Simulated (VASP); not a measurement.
Write the native input for VASP 6.6.1 that does the following.

```
Task                            : G0W0 quasiparticle levels
Functional                      : PBEsol
Potentials or basis             : VASP PAW PBE potentials, release 64 (Hf_sv_GW, S_GW)
Cutoff                          : 500 eV
k mesh                          : 3 × 3 × 2
Occupations                     : gaussian, width 0.01 eV
Spin                            : no spin polarisation
Dipole correction               : no
GW scheme                       : G0W0
GW iterations                   : 1
Cutoff of the response function : 80
Frequency points                : 48
Empty bands                     : 100
Further INCAR settings          : ALGO = EVGW0; EDIFF = 1e-08; NBANDS = 112
```

Crystal: HfS2.

```
CELL_PARAMETERS angstrom
3.63966 0.00000 0.00000
-1.81983 3.15204 0.00000
0.00000 0.00000 6.05556
ATOMIC_POSITIONS crystal
Hf 0.00000 0.00000 0.00000
S 0.66667 0.33333 0.76395
S 0.33333 0.66667 0.23605
```

One way to write it, as run:

POSCAR

```
HfS2
1.0
    3.6396640000      0.0000000000      0.0000000000
   -1.8198320000      3.1520414852      0.0000000000
    0.0000000000      0.0000000000      6.0555620000
Hf S
1 2
Direct
    0.0000000000      0.0000000000      0.0000000000
    0.6666666667      0.3333333333      0.7639500000
    0.3333333333      0.6666666667      0.2360500000
```

INCAR.step1

```
ALGO = Normal
EDIFF = 1E-8
ENCUT = 500
GGA = PS
ISMEAR = 0
LASPH = True
LCHARG = False
LREAL = False
LWAVE = True
NELM = 60
PREC = Accurate
SIGMA = 0.01
```

INCAR.step2

```
ALGO = Exact
EDIFF = 1E-8
ENCUT = 500
GGA = PS
ISMEAR = 0
ISTART = 1
LASPH = True
LCHARG = False
LOPTICS = True
LREAL = False
LWAVE = True
NBANDS = 112
NELM = 1
PREC = Accurate
SIGMA = 0.01
```

INCAR.step3

```
ALGO = EVGW0
EDIFF = 1E-8
ENCUT = 500
ENCUTGW = 80.0
GGA = PS
ISMEAR = 0
ISTART = 1
LASPH = True
LCHARG = False
LREAL = False
LWAVE = False
NBANDS = 112
NBANDSGW = 20
NELMGW = 1
NOMEGA = 48
PREC = Accurate
PRECFOCK = Fast
SIGMA = 0.01
```

KPOINTS

```
k-points
0
Gamma
  3 3 2
```

Potentials or basis: VASP PAW PBE potentials, release 64 (Hf_sv_GW, S_GW).

Command:

```sh
$ cat potpaw_PBE.64/Hf_sv_GW/POTCAR potpaw_PBE.64/S_GW/POTCAR > POTCAR
$ cp INCAR.step1 INCAR
$ mpirun -np 1 vasp_std > vasp.out
$ cp INCAR.step2 INCAR
$ mpirun -np 1 vasp_std > vasp.out
$ cp INCAR.step3 INCAR
$ mpirun -np 1 vasp_std > vasp.out
```

It gave:

```yaml
Band_gap_on_the_k_mesh_mean-field_level: 1.25 eV, indirect (least direct gap 1.89 eV)
Quasiparticle_gap: 2.40 eV
Least_direct_quasiparticle_gap: 3.25 eV
```

Caveat: the k points lie up to 0.66 Å⁻¹ apart; screening cutoff and mesh are small and nothing is extrapolated, so the quasiparticle values aren't converged; spin-orbit coupling is left out, which moves the levels of the heavy elements.

Run time: 2.5 min on 1 thread of Intel(R) Xeon(R) Platinum 8488C (Sapphire Rapids) (shared host), peak memory 0.76 GiB.

A closer look at the VASP input:

There is a warning in the output of the VASP run above:

```
Automatic setting of frequency mesh for GW failed. Frequency mesh
properly not suitable for determining QP energies. Consider
increasing number of kpoints.
```

The frequency grid, with NOMEGA = 48 and OMEGAMAX left to VASP, is too coarse for a Kohn–Sham gap of 1.25 eV. By default VASP stretches the grid to reach the deepest valence level, and Hf_sv_GW holds deep semicore states, so few points are left for the transitions near the gap. The warning speaks of k-points, but it appears when OMEGAMAX/NOMEGA is more than about half the Kohn–Sham gap, and a denser frequency grid ends it on the same k mesh.

The run was repeated with these lines in the INCAR, and nothing else changed:

```
NOMEGA = 96
OMEGAMAX = 30
```

The warning no longer appears. A third run, with NOMEGA = 192, tests whether that is enough.

|  | first run | second run | third run |
| --- | --- | --- | --- |
| quasiparticle gap (eV) | 2.40 | 2.15 | 2.12 |
| least direct quasiparticle gap (eV) | 3.25 | 2.96 | 2.93 |

The coarse grid made the gap 0.25 eV wider than the second run's. Refining further moves it by only 0.03 eV, so about 2.12 eV is the value to keep from these settings. The k mesh, the bands and the response cutoff are unchanged, so this says nothing about their convergence.

All runs used VASP 6.6.1, the later ones in a build with local bug fixes that don't change this comparison. The second took 80 s on one core of an Intel Xeon 6975P-C, on a shared host.
